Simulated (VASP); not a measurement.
The system is GaAs.

```xyz
2
Lattice="3.2500 0.0000 0.0000 0.0000 3.2500 0.0000 0.0000 0.0000 3.2500" Properties=species:S:1:pos:R:3 pbc="T T T"
Ga    0.0000    0.0000    0.0000
As    1.6250    1.6250    1.6250
```

| Item | Value |
| --- | --- |
| Program | VASP 6.6.1 |
| Task | relaxation of cell and atoms |
| Functional | PBE |
| Potentials or basis | VASP PAW PBE potentials, release 64 (Ga_d, As) |
| Cutoff | 500 eV |
| k mesh | 4 × 4 × 4 |
| Occupations | methfessel-paxton, width 0.01 eV |
| Spin | no spin polarisation |

At the start: pressure 8.8 GPa; volume 17.16 Å³/atom.

Where does the relaxation end?

Over 3 steps the energy falls by 44.3 meV/atom and the volume is 18.93 Å³/atom (+10.3 %); space group Pm-3m (No. 221, to 0.05 Å).

Step by step:
| step | energy change (eV) | largest force (eV/Å) | pressure (GPa) | volume (Å³) |
| --- | --- | --- | --- | --- |
| 1 | 0.0000 | 0.0000 | 8.78 | 34.33 |
| 2 | -0.0789 | 0.0000 | -2.20 | 39.22 |
| 3 | -0.0886 | 0.0000 | 0.05 | 37.87 |

Final structure:
```yaml
crystal:
  lattice:
    - [3.35811, 0.00000, 0.00000]
    - [0.00000, 3.35811, 0.00000]
    - [0.00000, 0.00000, 3.35811]
  atoms:
    - { symbol: Ga, position: [0.00000, 0.00000, 0.00000] }
    - { symbol: As, position: [0.50000, 0.50000, 0.50000] }
```

Caveat: the k points lie up to 0.47 Å⁻¹ apart in the final cell.

Time and hardware: the PBE cell relaxation behind this (2 atoms in its input) took 8.8 s of wall time on one MPI rank of AMD EPYC 9R45 (Zen 5). Command: `mpirun -np 1 vasp_std > vasp.out`. The host was shared, so the time is rough.

A second look at the settings:

There is a warning in the output of the VASP run above:

```
Your highest band is occupied at some k-points! Unless you are
performing a calculation for an insulator or semiconductor, without
unoccupied bands, you have included TOO FEW BANDS!! Please increase
the parameter NBANDS in file INCAR to ensure that the highest band
is unoccupied at all k-points. It is always recommended to include
a few unoccupied bands to accelerate the convergence of
molecular-dynamics runs (even for insulators or semiconductors),
since the presence of unoccupied bands improves wavefunction
prediction and helps to suppress 'band-crossings'.
```

With 13 bands the highest one wasn't always empty. A run without an empty band can't tell whether further states should be occupied, and if they should, its results are off.

So the calculation was run again with this line in the INCAR, all else as before:

```
NBANDS = 19
```

The warning no longer appears.

|  | first run | second run |
| --- | --- | --- |
| relaxed volume per atom (Å³) | 18.93 | 18.93 |
| relaxed length of the first cell vector (Å) | 3.358 | 3.358 |

Here the values hardly move, which could only be known by checking.

Both runs used VASP 6.6.1, the later one in a build with local bug fixes. The second took 8.7 s on one core of an Intel Xeon 6975P-C, on a shared host.
